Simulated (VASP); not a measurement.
# How thick must a slab of Ru(0001) be?, part 4 of 7 (continued)

How many layers does a slab of Ru(0001) need before surface energy, work function and relaxation settle?

VASP 6.6.1; PBE; plane waves and PAW (Ru).

So far. Step 8 (Surface relaxation, layers 6): The run ended after 12 ionic steps, 0.078 eV below its first step, once the forces on the free atoms met EDIFFG = -0.01. Step 9 (The vacuum level, layers 6): The vacuum level lies 5.01 eV above the Fermi level at the upper face; both faces agree, as the slab has next to no dipole.

## (11) The vacuum level, layers 7

Changes to INCAR since step 10:

```diff
@@ -16,7 +16,6 @@
 KPAR = 4
-IBRION = 2
-NSW = 50
-ISIF = 2
-EDIFFG = -0.01
-POTIM = 0.4
-MAXMIX = 40
+IDIPOL = 3
+LDIPOL = .TRUE.
+DIPOL = 0.5 0.5 0.5
+LVHAR = .TRUE.
+LVACPOTAV = .TRUE.
```

Input file POSCAR:

```
Ru
1.0
    2.7165857857      0.0000000000      0.0000000000
    1.3582928928      2.3526323020      0.0000000000
    0.0000000000      0.0000000000     27.8235263826
Ru
7
Direct
    0.0000000000      0.0000000000      0.2719178341
    0.6666666700      0.6666666700      0.3456873774
    0.0000000000      0.0000000000      0.4227077505
    0.6666666700      0.6666666700      0.5000000000
    0.0000000000      0.0000000000      0.5772922495
    0.6666666700      0.6666666700      0.6543126226
    0.0000000000      0.0000000000      0.7280821659
```

KPOINTS is that of step 10.

Run with:

```
$ mpirun -np 4 vasp_std
```

The log of the run:

```text
[... set-up lines as in an earlier step ...]
 entering main loop
       N       E                     dE             d eps       ncg     rms          rms(c)
DAV:   1     0.262035071349E+03    0.26204E+03   -0.19909E+04  1898   0.970E+02
DAV:   2    -0.460536769224E+02   -0.30809E+03   -0.29301E+03  2171   0.251E+02
DAV:   3    -0.663903673129E+02   -0.20337E+02   -0.19120E+02  2776   0.549E+01
DAV:   4    -0.674429154596E+02   -0.10525E+01   -0.99125E+00  2378   0.119E+01
[...]
RMM:  29    -0.626986479917E+02   -0.28800E-05    0.94946E-07   772   0.179E-03    0.124E-03
RMM:  30    -0.626986495977E+02   -0.16060E-05    0.21792E-06   665   0.151E-03    0.665E-04
RMM:  31    -0.626986494035E+02    0.19416E-06    0.37911E-06   369   0.111E-03
 [... a notice as in an earlier step ...]

 [... a notice as in an earlier step ...]

   1 F= -.62698649E+02 E0= -.62696295E+02  d E =-.706377E-02
```

Elapsed: 58 s, on 4 MPI ranks; peak memory 0.6 GiB; 3.7 min of CPU time.

OUTCAR, selected parts (step 11):

```text
  Total       -3.2660284     -3.2660284     -0.3226299      0.0000000      0.0000000      0.0000000
  in kB      -29.4266546    -29.4266546     -2.9068700      0.0000000      0.0000000      0.0000000
  external PRESSURE =     -20.5867264 kB  Pullay stress =       0.0000000 kB

 POSITION                                       TOTAL-FORCE (eV/Angst)
 -----------------------------------------------------------------------------------
      0.00000      0.00000      7.56571        -0.000000     -0.000000      0.000575
      2.71659      1.56842      9.61824         0.000000      0.000000     -0.002062
      0.00000      0.00000     11.76122         0.000000      0.000000      0.003980
      2.71659      1.56842     13.91176         0.000000      0.000000     -0.000000
      0.00000      0.00000     16.06231         0.000000      0.000000     -0.003980
      2.71659      1.56842     18.20528         0.000000      0.000000      0.002062
      0.00000      0.00000     20.25781        -0.000000      0.000000     -0.000575
 -----------------------------------------------------------------------------------
    total drift:                               -0.000001     -0.000001      0.000000

  FREE ENERGIE OF THE ION-ELECTRON SYSTEM (eV)
  ---------------------------------------------------
  free  energy   TOTEN  =       -62.6986494035 eV

  energy  without entropy=      -62.6915856351  energy(sigma->0) =      -62.69629481

[... 2 parts as in an earlier step ...]

[... 1 further part left out ...]
[key lines of the parts left out:]
E-fermi :   4.4372
```

The planar average of the electrostatic potential oscillates, so the rows of the table below give means over windows of 2.1 Å about each position, cut where the curve ends. Its maxima inside the range that stand out by 2 % of the span (Å: eV): 8.6: -2.97, 10.7: -1.81, 12.8: -1.63, 15.0: -1.63, 17.1: -1.81, 19.2: -2.97. Its minima: 7.6: -21.3, 9.6: -21.9, 11.8: -21.6, 13.9: -21.6, 16.0: -21.6, 18.2: -21.9, 20.2: -21.3.

Zero at the Fermi level. Planar average of the electrostatic potential against height; means over each step:

height (Å), planar average of the electrostatic potential (eV) and a bar from the least value:
```
     1.05        5.0 ##############################
     3.15        5.0 ##############################
     5.25        4.5 #############################
     7.35      -11.7 ##
     9.45      -12.9 
    11.55      -12.5 #
    13.65      -12.5 #
    15.75      -12.4 #
    17.85      -12.6 #
    19.95      -12.7 
    22.05        3.0 ###########################
    24.15        5.0 ##############################
    26.25        5.0 ##############################
```

The program warns that the highest band is occupied in this run, so too few bands may distort its numbers.

The vacuum level lies 4.98 eV above the Fermi level at the upper face; both faces agree, as the slab has next to no dipole.

The program found no field-free point at its default tolerance, but its printed level agrees with the flat part of the planar average.

## (12) Surface relaxation, layers 8

System of this step: Ru(0001). The cell holds 8 atoms: 8 Ru. Cell: a = 2.717 Å, b = 2.717 Å, c = 29.961 Å, α = 90.0°, β = 90.0°, γ = 60.0°. It derives from Ru. 8 layers of hcp Ru, cut at this functional's lattice. Vacuum lies along c.

Input file INCAR:

```
SYSTEM = Ru
PREC = Normal
ENCUT = 320
EDIFF = 1E-06
NELM = 120
ISMEAR = 1
SIGMA = 0.15
LREAL = .FALSE.
ALGO = Fast
GGA = PE
NBANDS = 40
LASPH = .TRUE.
LORBIT = 11
LWAVE = .FALSE.
LCHARG = .FALSE.
KPAR = 4
IBRION = 2
NSW = 50
ISIF = 2
EDIFFG = -0.01
POTIM = 0.4
MAXMIX = 40
```

Input file POSCAR:

```
Ru
1.0
    2.7165857857      0.0000000000      0.0000000000
    1.3582928928      2.3526323020      0.0000000000
    0.0000000000      0.0000000000     29.9607807797
Ru
8
Direct
    0.6666666700      0.6666666700      0.2503272500
    0.0000000000      0.0000000000      0.3216623200
    0.6666666700      0.6666666700      0.3929973900
    0.0000000000      0.0000000000      0.4643324600
    0.6666666700      0.6666666700      0.5356675400
    0.0000000000      0.0000000000      0.6070026100
    0.6666666700      0.6666666700      0.6783376800
    0.0000000000      0.0000000000      0.7496727500
```

KPOINTS is that of step 11.

Run with:

```
$ mpirun -np 4 vasp_std
```

The log of the run:

```text
[banner, memory and clock lines left out]
running    4 mpi-ranks, on    1 nodes
[...]
LDA part: xc-table for (Slater+PW92), standard interpolation
 POSCAR, INCAR and KPOINTS ok, starting setup
[...]
entering main loop
       N       E                     dE             d eps       ncg     rms          rms(c)
DAV:   1     0.299254898230E+03    0.29925E+03   -0.22606E+04  2192   0.976E+02
DAV:   2    -0.558236450009E+02   -0.35508E+03   -0.32684E+03  2536   0.254E+02
DAV:   3    -0.764419329684E+02   -0.20618E+02   -0.19846E+02  3216   0.542E+01
DAV:   4    -0.773768282057E+02   -0.93490E+00   -0.90720E+00  2728   0.109E+01
[...]
RMM:  29    -0.718857605881E+02   -0.48119E-05   -0.29973E-07  1284   0.227E-03    0.156E-03
RMM:  30    -0.718857618889E+02   -0.13008E-05   -0.47982E-08   691   0.125E-03    0.131E-03
RMM:  31    -0.718857622618E+02   -0.37287E-06    0.96518E-08  1004   0.156E-03
 [... a notice as in an earlier step ...]

   1 F= -.71885762E+02 E0= -.71884768E+02  d E =-.718858E+02
[... from here on, the cycles between the ionic steps are left out ...]
   2 F= -.71941411E+02 E0= -.71941004E+02  d E =-.556488E-01
   3 F= -.71947082E+02 E0= -.71946917E+02  d E =-.613194E-01
   4 F= -.71950271E+02 E0= -.71950051E+02  d E =-.318898E-02
   5 F= -.71950860E+02 E0= -.71950606E+02  d E =-.377821E-02
   6 F= -.71950864E+02 E0= -.71950608E+02  d E =-.378261E-02
   7 F= -.71951133E+02 E0= -.71950896E+02  d E =-.269184E-03
   8 F= -.71951158E+02 E0= -.71950918E+02  d E =-.293407E-03
   9 F= -.71951161E+02 E0= -.71950920E+02  d E =-.296344E-03
  10 F= -.71951286E+02 E0= -.71951040E+02  d E =-.124897E-03
  11 F= -.71951562E+02 E0= -.71951304E+02  d E =-.401787E-03
  12 F= -.71951693E+02 E0= -.71951415E+02  d E =-.532211E-03
[...]
reached required accuracy - stopping structural energy minimisation
```

The job ended after 3.6 min (4 MPI ranks; peak memory 0.71 GiB).

Parts of OUTCAR (step 12):

```text
  Total       -3.5014620     -3.5014620     -0.2191681      0.0000000      0.0000000      0.0000000
  in kB      -29.2974209    -29.2974209     -1.8338222      0.0000000      0.0000000      0.0000000
  external PRESSURE =     -20.1428880 kB  Pullay stress =       0.0000000 kB

 POSITION                                       TOTAL-FORCE (eV/Angst)
 -----------------------------------------------------------------------------------
      2.71659      1.56842      7.56417        -0.000000      0.000000     -0.003428
      2.71659      0.00000      9.61958         0.000000      0.000000     -0.008832
      2.71659      1.56842     11.76157         0.000000      0.000000      0.003641
      1.35829      2.35263     13.91395        -0.000000     -0.000000     -0.003453
      2.71659      1.56842     16.04683         0.000000      0.000000      0.003453
      0.00000      0.00000     18.19921        -0.000000     -0.000000     -0.003641
      2.71659      1.56842     20.34120         0.000000     -0.000000      0.008832
      0.00000      0.00000     22.39661         0.000000     -0.000000      0.003428
 -----------------------------------------------------------------------------------
    total drift:                               -0.000003     -0.000002      0.000000

  FREE ENERGIE OF THE ION-ELECTRON SYSTEM (eV)
  ---------------------------------------------------
  free  energy   TOTEN  =       -71.9516928433 eV

  energy  without entropy=      -71.9508588986  energy(sigma->0) =      -71.95141486

[... 1 part as in an earlier step ...]

[... 3 further parts left out ...]
[key lines of the parts left out:]
E-fermi :   5.0216
```

The run ended after 12 ionic steps, 0.066 eV below its first step, once the forces on the free atoms met EDIFFG = -0.01.

The program warns that the highest band is occupied in this run, so too few bands may distort its numbers.

## (13) The vacuum level, layers 8

Changes to INCAR since step 12:

```diff
@@ -16,7 +16,6 @@
 KPAR = 4
-IBRION = 2
-NSW = 50
-ISIF = 2
-EDIFFG = -0.01
-POTIM = 0.4
-MAXMIX = 40
+IDIPOL = 3
+LDIPOL = .TRUE.
+DIPOL = 0.5 0.5 0.5
+LVHAR = .TRUE.
+LVACPOTAV = .TRUE.
```

Input file POSCAR:

```
Ru
1.0
    2.7165857857      0.0000000000      0.0000000000
    1.3582928928      2.3526323020      0.0000000000
    0.0000000000      0.0000000000     29.9607807797
Ru
8
Direct
    0.6666666700      0.6666666700      0.2524690768
    0.0000000000      0.0000000000      0.3210724948
    0.6666666700      0.6666666700      0.3925656794
    0.0000000000      0.0000000000      0.4644054019
    0.6666666700      0.6666666700      0.5355945981
    0.0000000000      0.0000000000      0.6074343206
    0.6666666700      0.6666666700      0.6789275052
    0.0000000000      0.0000000000      0.7475309232
```

KPOINTS is that of step 12.

Run with:

```
$ mpirun -np 4 vasp_std
```

The log of the run:

```text
[... set-up lines as in an earlier step ...]
 entering main loop
       N       E                     dE             d eps       ncg     rms          rms(c)
DAV:   1     0.301129279969E+03    0.30113E+03   -0.22643E+04  2192   0.976E+02
DAV:   2    -0.558238529719E+02   -0.35695E+03   -0.32851E+03  2536   0.254E+02
DAV:   3    -0.765165902583E+02   -0.20693E+02   -0.19959E+02  3264   0.544E+01
DAV:   4    -0.774224323837E+02   -0.90584E+00   -0.86687E+00  2672   0.107E+01
[...]
RMM:  31    -0.719516896645E+02   -0.41126E-05   -0.43193E-07  1086   0.196E-03    0.795E-04
RMM:  32    -0.719516917073E+02   -0.20428E-05   -0.51520E-07  1115   0.206E-03    0.110E-03
RMM:  33    -0.719516922842E+02   -0.57695E-06   -0.19248E-07   611   0.136E-03
 [... a notice as in an earlier step ...]

 [... a notice as in an earlier step ...]

   1 F= -.71951692E+02 E0= -.71951415E+02  d E =-.831625E-03
```

Run time: 67 s. Hardware: 4 MPI ranks; peak memory 0.63 GiB; 4.4 min of CPU time.

OUTCAR, selected parts (step 13):

```text
  Total       -3.5016744     -3.5016744     -0.2141001      0.0000000      0.0000000      0.0000000
  in kB      -29.2991982    -29.2991982     -1.7914180      0.0000000      0.0000000      0.0000000
  external PRESSURE =     -20.1299381 kB  Pullay stress =       0.0000000 kB

 POSITION                                       TOTAL-FORCE (eV/Angst)
 -----------------------------------------------------------------------------------
      2.71659      1.56842      7.56417        -0.000000      0.000000     -0.003520
      0.00000      0.00000      9.61958        -0.000000     -0.000000     -0.009442
      2.71659      1.56842     11.76157        -0.000000     -0.000000      0.003646
      0.00000      0.00000     13.91395        -0.000000     -0.000000     -0.003156
      2.71659      1.56842     16.04683         0.000000      0.000000      0.003156
      0.00000      0.00000     18.19921        -0.000000     -0.000000     -0.003646
      2.71659      1.56842     20.34120         0.000000      0.000000      0.009442
      0.00000      0.00000     22.39661         0.000000     -0.000000      0.003520
 -----------------------------------------------------------------------------------
    total drift:                               -0.000003     -0.000002      0.000000

  FREE ENERGIE OF THE ION-ELECTRON SYSTEM (eV)
  ---------------------------------------------------
  free  energy   TOTEN  =       -71.9516922842 eV

  energy  without entropy=      -71.9508606597  energy(sigma->0) =      -71.95141508

[... 2 parts as in an earlier step ...]

[... 1 further part left out ...]
[key lines of the parts left out:]
E-fermi :   5.0220
```

The program warns that the highest band is occupied in this run, so too few bands may distort its numbers.

The vacuum level lies 4.96 eV above the Fermi level at the upper face; both faces agree, as the slab has next to no dipole.

The program found no field-free point at its default tolerance, but its printed level agrees with the flat part of the planar average.

## A check: too few bands

Step 10, named below, is in an earlier part.

The log of the relaxation in step 10 has this warning:

```text
|               ----> ADVICE to this user running VASP <----                  |
|     Your highest band is occupied at some k-points! Unless you are          |
|     performing a calculation for an insulator or semiconductor, without     |
|     unoccupied bands, you have included TOO FEW BANDS!! Please increase     |
|     the parameter NBANDS in file INCAR to ensure that the highest band      |
|     is unoccupied at all k-points. It is always recommended to include      |
|     a few unoccupied bands to accelerate the convergence of                 |
|     molecular-dynamics runs (even for insulators or semiconductors),        |
|     since the presence of unoccupied bands improves wavefunction            |
|     prediction and helps to suppress 'band-crossings'.                      |
```

With 35 bands, the top one holds electrons at some k points. With no empty band above it, the run can't tell whether further states should hold some too. If they should, the Fermi level and all that follows from it are off.

The rerun has more bands. Changes to INCAR:

```diff
-NBANDS = 35
+NBANDS = 56
```

The runs of the test:

| run | bands | energy (eV) | Fermi energy (eV) | wall time |
| --- | --- | --- | --- | --- |
| first run | 35 | -62.6963 | 4.437 | 2.8 min |
| the same again | 35 | -62.6963 | 4.438 | 2.4 min |
| test | 48 | -62.6963 | 4.437 | 2.5 min |
| rerun | 56 | -62.6963 | 4.438 | 2.7 min |

The last two rows agree within 0.001 eV, so these results are converged in this setting to about that. The warning on the bands is gone from the rerun's log. The first run was on 4 MPI ranks of AMD EPYC 7R43 (Zen 3), shared host. The new runs used another build of VASP 6.6.1, on 4 MPI ranks of AMD EPYC (Zen 4) in a virtual machine, shared host.

The Fermi energy goes from 4.437 to 4.438 eV. The other numbers above are still those of the first settings.

## Rerun: too few bands

The log of the work-function run in step 13 has this warning:

```text
|               ----> ADVICE to this user running VASP <----                  |
|     Your highest band is occupied at some k-points! Unless you are          |
|     performing a calculation for an insulator or semiconductor, without     |
|     unoccupied bands, you have included TOO FEW BANDS!! Please increase     |
|     the parameter NBANDS in file INCAR to ensure that the highest band      |
|     is unoccupied at all k-points. It is always recommended to include      |
|     a few unoccupied bands to accelerate the convergence of                 |
|     molecular-dynamics runs (even for insulators or semiconductors),        |
|     since the presence of unoccupied bands improves wavefunction            |
|     prediction and helps to suppress 'band-crossings'.                      |
```

With 40 bands, the top one holds electrons at some k points. With no empty band above it, the run can't tell whether further states should hold some too. If they should, the Fermi level and all that follows from it are off.

The log of the same run has this warning:

```text
|     Did not find any points to average over, which means that no vacuum     |
|     field-free region was found. Please increase the size of  your cell     |
|     in the dimension of the dipole correction to obtain accurate            |
|     workfunction values.                                                    |
```

Levels are measured from the potential in the vacuum, so it has to be flat there. Widening the vacuum shows whether it was wide enough.

The rerun has more bands and has 16 Å more vacuum, with the slab unchanged. Changes to INCAR:

```diff
-NBANDS = 40
+NBANDS = 64
```

Before and after:

| run | bands | cell height (Å) | work function, upper face (eV) | wall time |
| --- | --- | --- | --- | --- |
| first run | 40 | 30.0 | 4.956 | 67 s |
| the same again | 40 | 30.0 | 4.956 | 34 s |
| test | 56 | 38.0 | 4.963 | 51 s |
| rerun | 64 | 46.0 | 4.963 | 54 s |

The last step of the series changes these results by at most 0.001 eV, which is about how well the rerun is converged in these settings. The warning on the bands is gone from the rerun's log. The rerun's log still has the warning on the vacuum. The first run was on 4 MPI ranks of AMD EPYC 7R43 (Zen 3), shared host. The new runs used another build of VASP 6.6.1, on 4 MPI ranks of AMD EPYC (Zen 5) in a virtual machine, shared host.

The work function at the upper face goes from 4.956 to 4.963 eV (+0.2 %). The other numbers above are still those of the first settings.

[end of part 4 of 7]

[Lines on the potential files, build, host, timing and source positions are cut from VASP's logs without a mark.]

[Logs are printed without paths, hosts, clocks, repeated set-up lines and the standing remarks that a program may print on its own settings, such as how far it seeks lower states.]

[Hosts, paths, dates, database ids (printed as entryN), source tags and the programs' standing remarks are cut or masked in the printed files.]

[Runs that stopped without an error message from VASP are left out.]

[In band tables of VASP the shares of atoms and orbitals are scaled to a sum of 1 inside the atoms' spheres.]
